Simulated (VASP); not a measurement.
Runs of VASP 6.6.1 on RuPtSe3. The structure is that of space group Pm-3m (No. 221), or close to it. The cells are those of the table. 

```tsv
task	spin	cell	k mesh	cutoff (eV)	gap on the mesh (eV)	pressure (GPa)	relaxed volume (Å³/atom)
single point	collinear, ferromagnetic start	a = 4.657 Å, 5 atoms	4 × 4 × 4	520	none	8.8	-
relaxation of cell and atoms	off	relaxed from a = 4.657 Å, 5 atoms	4 × 4 × 4	600	-	-0.1	(a)
relaxation of cell and atoms	off	relaxed from a = 4.798 Å, 5 atoms	8 × 8 × 8	600	-	0.0	21.96
single point	off	a = 4.787 Å, 5 atoms	8 × 8 × 8	520	none	(b)	-
single point	off	a = 4.798 Å, 5 atoms	4 × 4 × 4	520	none	-0.3	-
```

Alike in all rows: level PBE; potentials or basis VASP PAW PBE potentials, release 64 (Ru_pv, Pt, Se); smearing gaussian 0.1 eV.

Q: Estimate the missing entries.

A: (a) 22.03; (b) 0.1.

Caveats: spin-orbit coupling is left out, which moves the levels of the heavy elements; the bands computed are all filled at some k points, so no gap is given (some runs).

A k mesh can miss the band edges, and the runs leave out spin-orbit coupling on Pt, Ru, Se.

A gap of «none» marks levels without a gap at the run's occupations.

Wall times with 5 atoms in the input: PBE single point (3 runs), 21 to 64 s each; PBE cell relaxation (2 runs), 69 s to 5.8 min each. They ran on one MPI rank of AMD EPYC 9R14 (Zen 4) or Intel Xeon 6975P-C. Launch command: `mpirun -np 1 vasp_std > vasp.out`. This isn't a like-for-like benchmark. The hosts were shared with other jobs.

A second look at the settings:

There is a warning in the output of one of the VASP runs behind these results (RuPtSe3, PBE, 4×4×4 mesh):

```
Your highest band is occupied at some k-points! Unless you are
performing a calculation for an insulator or semiconductor, without
unoccupied bands, you have included TOO FEW BANDS!! Please increase
the parameter NBANDS in file INCAR to ensure that the highest band
is unoccupied at all k-points. It is always recommended to include
a few unoccupied bands to accelerate the convergence of
molecular-dynamics runs (even for insulators or semiconductors),
since the presence of unoccupied bands improves wavefunction
prediction and helps to suppress 'band-crossings'.
```

With 25 bands the highest one wasn't always empty. A run without an empty band can't tell whether further states should be occupied, and if they should, its results are off.

The run was repeated with this line in the INCAR, and nothing else changed:

```
NBANDS = 35
```

The warning no longer appears.

|  | first run | second run |
| --- | --- | --- |
| energy per atom, σ → 0 (eV) | -4.2850 | -4.2880 |
| relaxed volume per atom (Å³) | 22.03 | 22.03 |

With the change the energy per atom falls by 0.0030 eV. As far as this setting goes, the second run's values are the better ones. The other settings and the input cell are as before, and weren't tested.

Both runs used VASP 6.6.1, the later one in a build with local bug fixes that don't change this comparison. The second took 126 s on one core of an Intel Xeon Platinum 8375C, on a shared host.
